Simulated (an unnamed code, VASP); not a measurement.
# PbS (Galena) in two plane-wave programs

Wanted: the spread between two codes on one cell, functional and k mesh.

Method: plane waves, with VASP 6.6.1 beside it; G0W0 gap at PBE, in the unnamed code.

The database entry behind the starting cell differs from later determinations by our own check (about 0.1 % short), so it need not match the best structure at ambient conditions.

### Step 1. Starting point

The structure is cubic, space group Fm-3m (No. 225). The conventional cell has a = 5.931 Å, b = 5.931 Å, c = 5.931 Å, α = 90.00°, β = 90.00°, γ = 90.00°. Nearest to Pb lie 6 S at 2.97 Å. Nearest to S lie 6 Pb at 2.97 Å. Farther neighbours and most contacts between anions are not listed.

### Step 2. The unnamed code: G0W0 gap, PBE

The unnamed code runs on its default PAW (the set named soft_2) files.

Quasiparticle shifts depend on high empty states and on the cores, so they are the hardest test of two PAW sets.

input.yaml

```yaml
crystal:
  lattice:
    - [0.0, 2.96575, 2.96575]
    - [2.96575, 0.0, 2.96575]
    - [2.96575, 2.96575, 0.0]
  atoms:
    - { symbol: Pb, position: [0.0, 0.0, 0.0] }
    - { symbol: S, position: [0.5, 0.5, 0.5] }
hamiltonian:
  xc: pbe
  pseudopotentials: { kind: paw }
kpoints:
  mp_grid: { grid: [6, 6, 6] }
scf:
  occupations: { method: fixed }
gw:
  n_empty_bands: 325
  ecut_chi: 200.0
  qp_bands: [v2, c2]
  qp_kpoints: band_edges
  screening: { model: contour_deformation }
```

Command:

```sh
$ dft run input.yaml --threads 4 --pin off --max-ram 9216MiB --backend cpu --events-out ev --progress --plain --runs-dir out
```

Numbers of over 12 decimals in the logs are rounded to 6 here.

Output:

```text
Engine: dft, aarch64-unknown-linux-gnu
Pseudopotentials: kind: paw
Pseudopotential: Pb, paw, valence charge 14, recommended cutoff 420 eV (normal), Pb.paw
Pseudopotential: S, paw, valence charge 6, recommended cutoff 420 eV (normal), S.paw
Functional definition: PBE
  parameter kappa = 0.804
  parameter beta = 0.066725
  exchange = pbe_x(kappa = kappa, mu = beta*pi^2/3)
  correlation = pbe_c(beta = beta)
Crystal: 2 atoms, lattice volume = 52.172 Å³
Basis set: ecut = 420 eV, 965 PW (Γ)
Bands: 14, of which v1, the nominal top of the filled ones, is band 10 counted from 1 (9 counted from 0)
Symmetry: 48 space group operations
Space group: Fm-3m (ITA 225), of the structure as read, at distance tolerance 3.7e-5 Å
k-points: 16 of 216
Non-local potential: Pb, projectors of the file, l = 0: 2, l = 1: 2, l = 2: 2, l = 3: 2
Non-local potential: S, projectors of the file, l = 0: 2, l = 1: 2, l = 2: 2
PAW form: soft (Blöchl's): semilocal exchange-correlation on the pseudo side does not see the compensation charge
PAW one-centre angular grid: Pb, 590 points (default); XC on 64 Gauss nodes
PAW one-centre angular grid: S, 110 points (default); XC on 64 Gauss nodes
Initial density: superposition of atomic densities (neutral atoms: chi_scale 0, normalization atom), corrected by the library's trained network
Initial wavefunctions: pseudopotential atomic-orbital guess
Functional: x = pbe(κ = 0.804, μ = 0.219515), c = pbe(β = 0.066725)
SCF iter   1: F=—  HF=-12809.560595 eV  |F-HF|=—  |Δ(HF+E_count)|=         —  Δρ=8.40e-4  dr2=5.22e-4  ethr=1.77e-3  ⟨swp⟩=4.8  Hψ=1098  notcnv=0  defer=23
preconditioner: auto → none  [insulator: Δε(μ)=0.364 eV  Ē_g=15.468 eV  n_scr=14 (ndim 8)  ℏωp=23.0 eV  f_vac=0.000  ε∞_Penn≈3.2]
SCF iter   2: F=—  HF=-12809.559200 eV  |F-HF|=—  |Δ(HF+E_count)|=   1.39e-3  Δρ=5.17e-4  dr2=1.19e-4  ethr=2.61e-6  ⟨swp⟩=2.3  Hψ=556  notcnv=0  defer=27
SCF iter   3: F=—  HF=-12809.559188 eV  |F-HF|=—  |Δ(HF+E_count)|=   1.20e-5  Δρ=2.45e-4  dr2=1.61e-5  ethr=5.94e-7  ⟨swp⟩=2.3  Hψ=290  notcnv=0  defer=21
SCF iter   4: F=—  HF=-12809.559219 eV  |F-HF|=—  |Δ(HF+E_count)|=   3.04e-5  Δρ=1.60e-4  dr2=1.78e-5  ethr=8.06e-8  ⟨swp⟩=2.0  Hψ=395  notcnv=0  defer=22
SCF iter   5: F=—  HF=-12809.559211 eV  |F-HF|=—  |Δ(HF+E_count)|=   7.72e-6  Δρ=5.03e-5  dr2=1.56e-6  ethr=8.06e-8  ⟨swp⟩=2.1  Hψ=374  notcnv=0  defer=15
SCF iter   6: F=-12809.559210 eV  HF=-12809.559211 eV  |F-HF|=5.97e-8  |Δ(HF+E_count)|=   6.59e-7  Δρ=1.02e-5  dr2=7.07e-8  ethr=5.00e-10  ⟨swp⟩=4.8  Hψ=1151  notcnv=0
SCF 1 converged in 6 iterations: F = -12809.559210 eV  dr2 = 7.07e-8
  greatest PAW one-centre occupation: 0.982 electrons in one spin orbital (limit 2), on the Pb atom at site 0 (counted from 0), in its partial waves of l = 2
NSCF: frozen V_eff on 16 k-points
G₀W₀ screening: q 1/16
G₀W₀ screening: q 2/16 (q-point 6)
G₀W₀ screening: q 3/16 (q-point 7)
G₀W₀ screening: q 4/16 (q-point 8)
G₀W₀ screening: q 5/16 (q-point 11)
G₀W₀ screening: q 6/16 (q-point 14)
G₀W₀ screening: q 7/16 (q-point 15)
G₀W₀ screening: q 8/16 (q-point 9)
G₀W₀ screening: q 9/16 (q-point 12)
G₀W₀ screening: q 10/16 (q-point 16)
G₀W₀ screening: q 11/16 (q-point 2)
G₀W₀ screening: q 12/16 (q-point 3)
G₀W₀ screening: q 13/16 (q-point 5)
G₀W₀ screening: q 14/16 (q-point 10)
G₀W₀ screening: q 15/16 (q-point 4)
G₀W₀ screening: q 16/16 (q-point 13)
G₀W₀ self-energy: k 1/5
G₀W₀ self-energy: k 2/5
G₀W₀ self-energy: k 3/5
G₀W₀ self-energy: k 4/5
G₀W₀ self-energy: k 5/5
NSCF: frozen V_eff on 1 k-points
NSCF: frozen V_eff on 1 k-points
SCF converged after 6 iterations
Free energy (F): -12809.559210 eV
Harris-Foulkes:  -12809.559211 eV  (|F-HF|=5.97e-8)
Internal energy: -12809.559210 eV  (E = F + TS)
E sigma→0 (E₀):  -12809.559210 eV
Fermi energy:    8.453954 eV
--- Per-component energies (eV) ---
  E_band       = -55.229886
  E_kinetic    = 393.729054
  E_local      = -1221.437653  (includes V_loc(G=0)·N_el)
  E_nonlocal   = 378.548918
  E_hartree    = 474.947414
  E_xc         = -318.614738
  E_vxc        = -220.599786  (∫ρ·V_xc dr)
  E_paw        = -11003.375854  (= ΣΔE_a)
  E_vpaw       = -335.354724  (= ΣTr[D̂ρ^β])
  E_aug_tail   = 0.000052  (compensation charges beyond the density's cutoff)
  E_ewald      = -1513.356403
  E_smearing   = -0.000000  (= −TS)
  E_closure    = -0.000000  (closes the sum)
  Σ components = -12809.559210   (vs F -12809.559210, Δ=0.00e0)
--- Band table (eV; the first three rows and the last of 16) ---
  k-point 0: bands = [... 6 lower, 2.4225, 6.2721, 6.2721, 6.2721, 13.6653, 13.6653, 13.6653, 15.1486]
  k-point 1: bands = [... 6 lower, 1.6713, 6.3459, 6.3459, 6.8253, 11.8642, 12.4641, 12.4641, 15.1144]
  k-point 2: bands = [... 6 lower, 0.3282, 6.5360, 6.5360, 7.7172, 9.9228, 11.0042, 11.0042, 15.8100]
  k-point 15: bands = [... 6 lower, 0.6700, 3.6155, 4.4749, 6.6434, 11.6123, 12.6993, 13.5458, 15.3202]
--- G₀W₀: contour deformation, 8 samples at zero and on the imaginary axis and 2 off it, 216 q-points, 325 empty bands' worth ---
  eigenvalues of the whole cell's RPA ε∞ on this k-mesh (on a slab, of 1 + 4πα/V) = 31.6443, 31.6443, 31.6443; static W/v taken at q = 0 is 0.031601
  bands read: the sum over 335 bands ends inside a degenerate multiplet in 2 slots, whose members it reads at an even weight; the widest, k=0: bands 334 to 336 (counted from 1) at 2/3 each
  gw.qp_kpoints: band_edges: 5 of 16 stored k-points solved, in 1 pass; an edge of the gap read off the rows below is read off those points alone
    valence top: of the k-points left out ik 2 came nearest to being solved in a further pass, in band 10 (counted from 1, as in the quasiparticle table): it holds the edge there only if its correction is more favourable than any solved in that band by at least 0.737 eV; those differ by 0.193 eV
    conduction bottom: of the k-points left out ik 2 came nearest to being solved in a further pass, in band 11 (counted from 1, as in the quasiparticle table): it holds the edge there only if its correction is more favourable than any solved in that band by at least 1.110 eV; those differ by 0.115 eV
  `?` marks the rows in doubt; gw_qp.tsv's column doubts and the gw_qp event give each row's grounds
    ik  band        ε_KS         Σx   Σc(E_QP)       V_xc       Z   E_QP_lin       E_QP  E_QP is
     3     9      6.6631   -17.8422     2.0833   -15.1223  0.6869     6.1381     6.0265  root ?
     3    10      8.4540   -17.5388     0.5811   -16.5242  0.7199     7.9684     8.0205  root ?
     3    11      8.8123    -7.9794    -3.4177   -11.2173  0.7487     8.6353     8.6325  root
     3    12     10.4093    -8.3566    -3.7155   -12.0189  0.7424    10.3564    10.3561  root
     4     9      5.9355   -17.2057     2.4557   -14.1357  0.6736     5.4246     5.3213  root ?
     4    10      7.3498   -17.8064     1.4827   -15.7077  0.6993     6.8460     6.7338  root ?
     4    11     10.7963    -8.4568    -3.9559   -12.3478  0.7359    10.7320    10.7314  root
     4    12     13.2699    -8.3006    -4.9302   -13.2016  0.6930    13.2408    13.2406  root
     7     9      6.5709   -17.6224     2.0837   -14.9043  0.6863     6.0469     5.9365  root ?
     7    10      7.7486   -16.7733     0.7284   -15.4290  0.7165     7.2496     7.1327  root ?
     7    11      9.6584    -8.9539    -3.4915   -12.3067  0.7396     9.5215     9.5198  root
     7    12     10.7578    -8.7745    -3.7919   -12.5343  0.7363    10.7260    10.7258  root
     8     9      6.7100   -17.8003     2.0954   -15.0800  0.6863     6.1952     6.0851  root ?
     8    10      7.6955   -17.6006     1.2025   -15.9622  0.7076     7.2066     7.2595  root ?
     8    11     10.2468    -8.2985    -3.8025   -11.9864  0.7408    10.1337    10.1323  root
     8    12     11.1643    -8.5492    -3.9860   -12.5092  0.7325    11.1383    11.1382  root
    14     9      4.7321   -16.3192     2.6906   -12.9993  0.6633     4.2134     4.1027  root ?
    14    10      7.4185   -17.6893     1.3467   -15.7157  0.7034     6.9069     6.7917  root ?
    14    11     10.3152    -8.4548    -3.7956   -12.1742  0.7396    10.2398    10.2391  root
    14    12     12.5742    -9.0680    -4.5860   -13.6274  0.7009    12.5477    12.5475  root
```

The job ended after 2.7 min (4 threads of Arm Neoverse V1, shared host; peak memory 0.84 GiB; 9.9 min of CPU time).

[end of part 1 of 2]

[Lines on the potential files, build, host, timing and source positions are cut from VASP's logs without a mark.]

[Logs are printed without paths, hosts, clocks, repeated set-up lines and the standing remarks that a program may print on its own settings, such as how far it seeks lower states.]

[Hosts, paths, dates, database ids (printed as entryN), source tags and the programs' standing remarks are cut or masked in the printed files.]
